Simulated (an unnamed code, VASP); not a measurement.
# Cross-check of MoS2 between VASP and the unnamed code

Wanted: the spread between two codes on one cell, functional and k mesh. The cell is taken from a series of runs on this material, whose earlier steps may have relaxed, scaled, displaced or heated it; both programs get it as it stands.

Method: plane waves, with VASP 6.6.1 beside it; G0W0 gap at PBEsol, in unnamed-code development build.

In doubt: GW ran without a cut-off Coulomb interaction for the vacuum (step 3), so the values of those runs are not to be relied on.

## (1) Set-up

The cell holds 3 atoms: 1 Mo and 2 S. Its edges and angles: a = 3.117 Å, b = 3.117 Å, c = 11.200 Å, α = 90.0°, β = 90.0°, γ = 120.0°. Vacuum lies along c.

Structure file:

```cif
data_structure
_symmetry_space_group_name_H-M 'P 1'
_symmetry_Int_Tables_number 1
_cell_length_a 3.1168
_cell_length_b 3.1168
_cell_length_c 11.2000
_cell_angle_alpha 90.000
_cell_angle_beta 90.000
_cell_angle_gamma 120.000
_cell_volume 94.22
loop_
_atom_site_label
_atom_site_type_symbol
_atom_site_fract_x
_atom_site_fract_y
_atom_site_fract_z
_atom_site_occupancy
Mo1 Mo 0.33333 0.66667 0.50000 1
S2 S 0.66667 0.33333 0.63968 1
S3 S 0.66667 0.33333 0.36032 1
```

## (2) VASP: G0W0 gap, PBEsol

Quasiparticle shifts depend on high empty states and on the cores, so they are the hardest test of two PAW sets.

Lines of VASP's logs that name or quote its potential files are left out.

The run reads the wave functions of an earlier VASP run, which isn't shown here.

Contents of INCAR:

```
SYSTEM = MoS2
PREC = Accurate
ENCUT = 370
ISMEAR = 0
SIGMA = 0.01
LREAL = .FALSE.
GGA = PS
NBANDS = 135
LASPH = .TRUE.
ALGO = EVGW0
NELMGW = 1
ENCUTGW = 69
NOMEGA = 64
PRECFOCK = Fast
NBANDSGW = 21
LWAVE = .FALSE.
LCHARG = .FALSE.
```

Contents of POSCAR:

```
MoS2
1.0
    3.1167983966      0.0000000000      0.0000000000
   -1.5583991983      2.6992265899      0.0000000000
    0.0000000000      0.0000000000     11.2000000000
Mo S
1 2
Direct
    0.3333333333      0.6666666667      0.5000000000
    0.6666666667      0.3333333333      0.6396750649
    0.6666666667      0.3333333333      0.3603249351
```

Contents of KPOINTS:

```
Automatic mesh
0
Gamma
6 6 1
0 0 0
```

Potentials, in the order of the species: Mo_sv_GW and S_GW (PBE family, release 64).

Launch:

```bash
export OMP_NUM_THREADS=4
mpirun -np 1 vasp_std
```

Numbers of over 12 decimals in the logs are rounded to 6 here.

The log of the run:

```text
[banner, memory and clock lines left out]
running    1 mpi-ranks, on    1 nodes
 distrk:  each k-point on    1 cores,    1 groups
 distr:  one band on    1 cores,    1 groups
 Offloading initialized ...    1 GPUs detected
 POSCAR found type information on POSCAR MoS
 POSCAR found :  2 types and       3 ions
|                                                                             |
|               ----> ADVICE to this user running VASP <----                  |
|                                                                             |
|     You enforced a specific xc type in the INCAR file but a different       |
|     [... a line on the potential file left out ...]
|     I HOPE YOU KNOW WHAT YOU ARE DOING!                                     |
|                                                                             |

|                                                                             |
|           W    W    AA    RRRRR   N    N  II  N    N   GGGG   !!!           |
|           W    W   A  A   R    R  NN   N  II  NN   N  G    G  !!!           |
|           W    W  A    A  R    R  N N  N  II  N N  N  G       !!!           |
|           W WW W  AAAAAA  RRRRR   N  N N  II  N  N N  G  GGG   !            |
|           WW  WW  A    A  R   R   N   NN  II  N   NN  G    G                |
|           W    W  A    A  R    R  N    N  II  N    N   GGGG   !!!           |
|                                                                             |
|     The default for ENCUTGWSOFT is different in this version of VASP.       |
|     please manually set ENCUTGWSOFT =69 in the INCAR file.                  |
|                                                                             |

 LDA part: xc-table for (Slater+PW92), standard interpolation
 found WAVECAR, reading the header
 POSCAR, INCAR and KPOINTS ok, starting setup
 FFT: planning ... GRIDC
 FFT: planning ... GRID_SOFT
 FFT: planning ... GRID
 reading WAVECAR
 the WAVECAR file was read successfully
 initial charge from wavefunction

 The Fermi energy was updated, please check that it is located mid-gap
 values below the HOMO (VB) or above the LUMO (CB) will cause erroneous energies
 E-fermi :   2.1997

 calculate exact exchange contribution
 the WAVEDER file was read successfully
energies w=
    0.000    0.000    0.795    0.000    1.589    0.000    2.379    0.000
    3.165    0.000    3.944    0.000    4.715    0.000    5.478    0.000
    6.231    0.000    6.975    0.000    7.709    0.000    8.433    0.000
    9.147    0.000    9.852    0.000   10.548    0.000   11.235    0.000
   11.916    0.000   12.590    0.000   13.258    0.000   13.923    0.000
   14.584    0.000   15.244    0.000   15.903    0.000   16.564    0.000
   17.227    0.000   17.894    0.000   18.567    0.000   19.247    0.000
   19.938    0.000   20.639    0.000   21.355    0.000   22.087    0.000
   22.838    0.000   23.611    0.000   24.408    0.000   25.234    0.000
   26.093    0.000   26.988    0.000   27.925    0.000   28.911    0.000
   29.950    0.000   31.051    0.000   32.223    0.000   33.476    0.000
   34.821    0.000   36.274    0.000   37.851    0.000   39.573    0.000
   41.465    0.000   43.557    0.000   45.888    0.000   48.504    0.000
   51.467    0.000   54.854    0.000   58.769    0.000   63.347    0.000
   68.776    0.000   75.320    0.000   83.361    0.000   93.476    0.000
  106.577    0.000  124.194    0.000  149.116    0.000  187.002    0.000
 responsefunction array rank=     132
 LDA part: xc-table for (Slater+PW92), standard interpolation

 allocating  64 responsefunctions rank=   132
 shmem allocating  64 responsefunctions rank=   132
 response function shared by NCSHMEM nodes    1
 Doing            64  frequencies on each core in blocks of            64
NQ=   1    0.0000    0.0000    0.0000,
|.........|.........|.........|.........|.........|.........|.........|.........
 performed        153000 updates of chi_q(r,r)
 total number of BLAS operations         18.62 Gflops
NQ=   2    0.1667    0.0000    0.0000,
|.........|.........|.........|.........|.........|.........|.........|.........
 performed        420000 updates of chi_q(r,r)
 total number of BLAS operations         46.90 Gflops
NQ=   3    0.3333    0.0000    0.0000,
|.........|.........|.........|.........|.........|.........|.........|.........
 performed        687000 updates of chi_q(r,r)
 total number of BLAS operations         77.69 Gflops
NQ=   4    0.5000    0.0000    0.0000,
|.........|.........|.........|.........|.........|.........|.........|.........
 performed        903000 updates of chi_q(r,r)
 total number of BLAS operations        106.93 Gflops
NQ=   5    0.1667    0.1667    0.0000,
|.........|.........|.........|.........|.........|.........|.........|.........
 performed       1187000 updates of chi_q(r,r)
 total number of BLAS operations        140.78 Gflops
NQ=   6    0.3333    0.1667    0.0000,
|.........|.........|.........|.........|.........|.........|.........|.........
 performed       1505000 updates of chi_q(r,r)
 total number of BLAS operations        181.21 Gflops
NQ=   7    0.3333    0.3333    0.0000,
|.........|.........|.........|.........|.........|.........|.........|.........
 performed       1687000 updates of chi_q(r,r)
 total number of BLAS operations        206.61 Gflops
 resolving degeneracies of screened two electron integrals

 calculate QP shifts <psi_nk| G(iteration)W_0 |psi_nk>: iteration 1
 entering main loop
```

From OUTCAR (step 2):

```text
ion  position               nearest neighbor table
   1  0.333  0.667  0.500-   2 2.38   3 2.38   2 2.38   3 2.38   2 2.38   3 2.38
   2  0.667  0.333  0.640-   1 2.38   1 2.38   1 2.38
   3  0.667  0.333  0.360-   1 2.38   1 2.38   1 2.38

  LATTYP: Found a hexagonal cell.
 ALAT       =     3.1167983966
 C/A-ratio  =     3.5934310067

 Subroutine GETGRP returns: Found 12 space group operations
 (whereof 12 operations were pure point group operations)

The static configuration has the point symmetry D_3h.

 Found      7 irreducible k-points:

   k-points           NKPTS =      7   k-points in BZ     NKDIM =     36   number of bands    NBANDS=    135

   dimension x,y,z NGX =    20 NGY =   20 NGZ =   70
   dimension x,y,z NGXF=    40 NGYF=   40 NGZF=  140

   ENCUT  =  370.0 eV  27.19 Ry    5.21 a.u.   4.89  4.89 17.57*2*pi/ulx,y,z

   NELECT =      26.0000    total number of electrons

  energy-cutoff  :      370.00
  volume of cell :       94.22
      direct lattice vectors                 reciprocal lattice vectors
     3.116798397  0.000000000  0.000000000     0.320842054  0.185238246 -0.000000000
    -1.558399198  2.699226590  0.000000000     0.000000000  0.370476493  0.000000000
     0.000000000  0.000000000 11.200000000     0.000000000 -0.000000000  0.089285714

 k-points in reciprocal lattice and weights: Automatic mesh
   0.00000000  0.00000000  0.00000000       0.028
   0.16666667  0.00000000  0.00000000       0.167
   0.33333333  0.00000000  0.00000000       0.167
   0.50000000  0.00000000  0.00000000       0.083
   0.16666667  0.16666667  0.00000000       0.167
   0.33333333  0.16666667  0.00000000       0.333
   0.33333333  0.33333333  0.00000000       0.056

 E-fermi :   2.1997

 QP shifts <psi_nk| G(iteration)W_0 |psi_nk>: iteration 1
 for sc-GW calculations column KS-energies equals QP-energies in previous step
 and V_xc(KS)=  KS-energies - (<T + V_ion + V_H > + <T+V_H+V_ion>^1  + <V_x>^1)
 k-point   1 :       0.0000    0.0000    0.0000
  band No.  KS-energies  QP-energies   sigma(KS)   V_xc(KS)     V^pw_x(r,r')   Z            occupation Imag(sigma)
    ...
     10      -0.6882      -1.1126     -13.0216     -12.4564     -15.6434       0.7509       2.0000       0.2740
     11      -0.1680      -0.0471     -16.0685     -16.2286     -17.7668       0.7554       2.0000       0.1797
     12      -0.1680      -0.0471     -16.0685     -16.2286     -17.7668       0.7554       2.0000       0.1797
     13       1.0810       1.1509     -15.0200     -15.1124     -16.1372       0.7561       2.0000       0.1434
     14       4.2010       5.1719     -14.3071     -15.5952     -10.7926       0.7537       0.0000      -0.2162
     15       4.2010       5.1719     -14.3071     -15.5952     -10.7926       0.7537       0.0000      -0.2162
     16       4.4656       5.3819     -14.3360     -15.5636     -10.7813       0.7465       0.0000      -0.2606
     17       4.4656       5.3819     -14.3360     -15.5636     -10.7813       0.7465       0.0000      -0.2606
    ...

 k-point   2 :       0.1667    0.0000    0.0000
  band No.  KS-energies  QP-energies   sigma(KS)   V_xc(KS)     V^pw_x(r,r')   Z            occupation Imag(sigma)
    ...
     10      -0.8932      -0.8540     -15.6511     -15.7037     -17.9976       0.7459       2.0000       0.2604
     11      -0.7630      -0.7058     -15.7741     -15.8503     -17.8145       0.7507       2.0000       0.2173
     12       0.1627      -0.1041     -13.8013     -13.4488     -15.9807       0.7570       2.0000       0.2037
     13       0.8509       0.9509     -15.4136     -15.5466     -16.6886       0.7520       2.0000       0.1565
     14       3.5956       4.4489     -13.6736     -14.8000     -10.3017       0.7575       0.0000      -0.2089
     15       3.9801       5.0081     -14.5172     -15.8663     -10.8429       0.7620       0.0000      -0.2113
     16       4.0417       4.9660     -14.5140     -15.7496     -11.0950       0.7481       0.0000      -0.2292
     17       4.8283       5.8671     -14.7399     -16.1287     -10.8714       0.7481       0.0000      -0.2639
    ...

 k-point   3 :       0.3333    0.0000    0.0000
  band No.  KS-energies  QP-energies   sigma(KS)   V_xc(KS)     V^pw_x(r,r')   Z            occupation Imag(sigma)
    ...
     10      -1.6149      -1.6288     -15.4939     -15.4752     -18.0481       0.7423       2.0000       0.2817
     11      -0.4596      -0.7554     -13.8592     -13.4633     -16.3998       0.7470       2.0000       0.2557
     12       0.0202      -0.0307     -15.0760     -15.0085     -17.1570       0.7538       2.0000       0.2026
     13       0.1790       0.2369     -15.0823     -15.1591     -16.5943       0.7540       2.0000       0.1894
     14       3.6378       4.6357     -15.1970     -16.5299     -11.6238       0.7487       0.0000      -0.2195
     15       3.6378       4.6357     -15.1970     -16.5299     -11.6238       0.7487       0.0000      -0.2195
     16       4.7923       5.8025     -14.2056     -15.5336     -10.1839       0.7607       0.0000      -0.2518
     17       5.5673       6.6657     -15.0574     -16.5356     -10.7832       0.7430       0.0000      -0.3326
    ...

 k-point   4 :       0.5000    0.0000    0.0000
  band No.  KS-energies  QP-energies   sigma(KS)   V_xc(KS)     V^pw_x(r,r')   Z            occupation Imag(sigma)
    ...
     10      -1.9528      -1.9903     -15.4090     -15.3583     -18.1748       0.7392       2.0000       0.3108
     11      -0.7364      -0.9979     -14.2314     -13.8775     -16.9320       0.7389       2.0000       0.2820
     12       0.4233       0.2884     -14.4366     -14.2587     -16.4689       0.7585       2.0000       0.1849
     13       0.5732       0.5189     -14.5157     -14.4444     -15.9846       0.7621       2.0000       0.1651
     14       3.7447       4.9156     -16.9991     -18.5808     -13.1718       0.7403       0.0000      -0.2356
     15       4.2270       5.3145     -16.1433     -17.6100     -12.0630       0.7415       0.0000      -0.2812
     16       5.2086       6.1685     -13.5056     -14.7654      -9.3202       0.7620       0.0000      -0.2671
     17       5.7706       6.8785     -15.0515     -16.5441     -10.6780       0.7422       0.0000      -0.3536
    ...

[... 3 further parts left out ...]
```

This run has no spin polarisation, so a moment on Mo, if there is one, isn't seen. The PAW data sets were made with PBE, which is usual practice but a small mismatch for other functionals.

## Rerun on a finer frequency grid

VASP gave no warning about it, but the frequency grid of VASP's run of step 2 is coarse. With NOMEGA = 64 and the range left to VASP, the grid reaches 187 eV, and near 10 eV its points lie 0.70 eV apart. Unless CSHIFT is set, fewer frequencies also mean a wider broadening of the response, and a wide broadening shifts the quasiparticle levels.

The cure is more frequencies, with the end of the grid's dense part (OMEGAMAX) set by hand. CSHIFT is fixed as well, or the broadening would change with every grid. After a fresh ground state and empty bands, the GW step runs with these changes:

```diff
-NOMEGA = 64
+NOMEGA = 384
+MAXMEM = 1400
+OMEGAMAX = 30
+CSHIFT = 0.2
```

MAXMEM only caps each rank's memory. Started by `mpirun -np 15 vasp_std`, it gives these band edges in OUTCAR:

```text
 k-point   7 :       0.3333    0.3333    0.0000
  band No.  KS-energies  QP-energies   sigma(KS)   V_xc(KS)     V^pw_x(r,r')   Z            occupation Imag(sigma)
    ...
     13       1.2516       1.5108     -15.8969     -16.2414     -16.6795       0.7525       2.0000       0.0183
    ...
 k-point   5 :       0.1667    0.1667    0.0000
  band No.  KS-energies  QP-energies   sigma(KS)   V_xc(KS)     V^pw_x(r,r')   Z            occupation Imag(sigma)
    ...
     14       3.1743       3.9736     -14.0212     -15.0813     -10.6802       0.7539       0.0000      -0.0392
```

One finer run alone wouldn't show convergence, so it is part of a series:

| run | NOMEGA | OMEGAMAX (eV) | CSHIFT (eV) | spacing near 10 eV (eV) | gap (eV) |
| --- | --- | --- | --- | --- | --- |
| first run | 64 | default | default | 0.70 | 2.561 |
| the same again | 64 | default | default | 0.70 | 2.561 |
| test | 192 | 30 | 0.4 | 0.29 | 2.475 |
| test | 192 | 30 | 0.2 | 0.29 | 2.463 |
| rerun | 384 | 30 | 0.2 | 0.15 | 2.463 |

Doubling the grid from 192 to 384 points moves the gap by under 1 meV. Halving the broadening from 0.4 to 0.2 eV moves it by 12 meV. So the frequency integration is now good to about 0.02 eV. The first run was on 1 × NVIDIA H100 80GB HBM3 (shared with other runs) with 1 MPI rank × 4 threads of AMD EPYC 7R13 (Zen 3), shared host. The new runs used another build of VASP 6.6.1, on 15 MPI ranks of AMD EPYC (Zen 4) in a virtual machine, shared host.

The quasiparticle gap on this mesh is 2.46 eV, not 2.56 eV: the first grid put it 0.10 eV (4 %) too high. The smallest direct gap goes from 2.71 to 2.62 eV. Any other number that rests on VASP's first quasiparticle levels is still that of the coarse grid. Convergence in the bands, the response cutoff and the k mesh is a separate matter, which this test doesn't settle.

[end of part 1 of 2]

[Lines on the potential files, build, host, timing and source positions are cut from VASP's logs without a mark.]

[Logs are printed without paths, hosts, clocks, repeated set-up lines and the standing remarks that a program may print on its own settings, such as how far it seeks lower states.]

[Hosts, paths, dates, database ids (printed as entryN), source tags and the programs' standing remarks are cut or masked in the printed files.]
